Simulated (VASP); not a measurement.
TiSn:

```xyz
8
Lattice="6.3550 -0.0547 0.0316 -3.2248 5.4114 0.0169 0.0230 0.0275 4.5183" Properties=species:S:1:pos:R:3 pbc="T T T"
Ti   -0.0673    0.1986    0.0158
Ti   -1.4356    2.7288    4.4226
Ti    3.2599    0.1834    4.4993
Ti    1.6879    2.7164    4.2750
Sn    1.5097    1.0513    2.2172
Sn   -0.0589    3.6789    2.1563
Sn    4.4878    0.8010    1.9721
Sn    3.3166    3.5220    2.3797
```

The cell was built by a generator and needn't be a form met in nature.

- Program: VASP 6.6.1
- Task: relaxation of cell and atoms
- Functional: PBE
- Potentials or basis: VASP PAW PBE potentials, release 64 (Ti_sv, Sn_d)
- Cutoff: 520 eV
- k mesh: 4 × 4 × 5
- Occupations: gaussian, width 0.15 eV
- Spin: no spin polarisation

At the start: pressure 9.0 GPa; volume 19.32 Å³/atom.

Task: How do energy, volume and symmetry change on relaxing?

Result: Over 16 steps the energy falls by 217.2 meV/atom and the volume is 20.05 Å³/atom (+3.8 %); space group P-6m2 (No. 187, to 0.05 Å).

The path:
| step | energy change (eV) | largest force (eV/Å) | pressure (GPa) | volume (Å³) |
| --- | --- | --- | --- | --- |
| 1 | 0.0000 | 4.6465 | 8.95 | 154.58 |
| 2 | -0.9173 | 0.6360 | -8.14 | 179.95 |
| 3 | -1.1886 | 1.1659 | -3.93 | 170.44 |
| 4 | -1.5228 | 0.7486 | -0.22 | 162.11 |
| 5 | -1.5541 | 0.6599 | 1.69 | 158.85 |
| 6 | -1.6417 | 0.4558 | 0.25 | 160.74 |
| 7 | -1.6534 | 0.4694 | -0.41 | 161.71 |
| 8 | -1.6973 | 0.2946 | -0.09 | 160.93 |
| 9 | -1.7181 | 0.2114 | 0.50 | 159.89 |
| 10 | -1.7267 | 0.1294 | -0.58 | 161.59 |
| 11 | -1.7268 | 0.1435 | -0.51 | 161.51 |
| 12 | -1.7342 | 0.1027 | 0.02 | 160.55 |
| 13 | -1.7346 | 0.1037 | 0.18 | 160.26 |
| 14 | -1.7367 | 0.0581 | -0.06 | 160.68 |
| 15 | -1.7368 | 0.0461 | -0.11 | 160.76 |
| 16 | -1.7373 | 0.0263 | 0.13 | 160.37 |

Final structure:
```yaml
crystal:
  lattice:
    - [6.33488, -0.00318, -0.00038]
    - [-3.17240, 5.49415, -0.00412]
    - [0.00006, -0.00375, 4.60917]
  atoms:
    - { symbol: Ti, position: [0.00495, 0.01005, 0.97776] }
    - { symbol: Ti, position: [0.00590, 0.51180, 0.97770] }
    - { symbol: Ti, position: [0.50456, 0.01096, 0.97749] }
    - { symbol: Ti, position: [0.50627, 0.51159, 0.97794] }
    - { symbol: Sn, position: [0.33892, 0.17954, 0.47762] }
    - { symbol: Sn, position: [0.34067, 0.67927, 0.47719] }
    - { symbol: Sn, position: [0.83916, 0.17802, 0.47782] }
    - { symbol: Sn, position: [0.84085, 0.67829, 0.47780] }
```

Timing: the PBE cell relaxation behind this (8 atoms in its input) needed 51 min on 4 MPI ranks of Intel Xeon Platinum 8259CL (Skylake/Cascade Lake). Launch command: `mpirun -np 4 vasp_std > vasp.out`. The host was shared, so the time is rough.

Refining the calculation:

The output of the VASP run above holds a warning:

```
You have a (more or less) 'small supercell' and for smaller cells
it is recommended to use the reciprocal-space projection scheme!
The real-space optimization is not efficient for small cells and it
is also less accurate ...
Therefore, set LREAL=.FALSE. in the INCAR file.
```

LREAL = Auto evaluates the projectors on a real-space grid. That approximation is meant to save time in large cells, and LREAL = .FALSE. avoids its error.

So the calculation was run again with this line in the INCAR, and nothing else changed:

```
LREAL = .FALSE.
```

The warning no longer appears.

|  | first run | second run |
| --- | --- | --- |
| relaxed volume per atom (Å³) | 20.05 | 20.07 |
| relaxed length of the first cell vector (Å) | 6.335 | 6.338 |
| relaxed length of the third cell vector (Å) | 4.609 | 4.612 |

Here the values hardly move, which could only be known by checking.

Both runs used VASP 6.6.1, the later one in a build with local bug fixes. The second took 112 min on one core of an Intel Xeon 6975P-C, on a shared host.
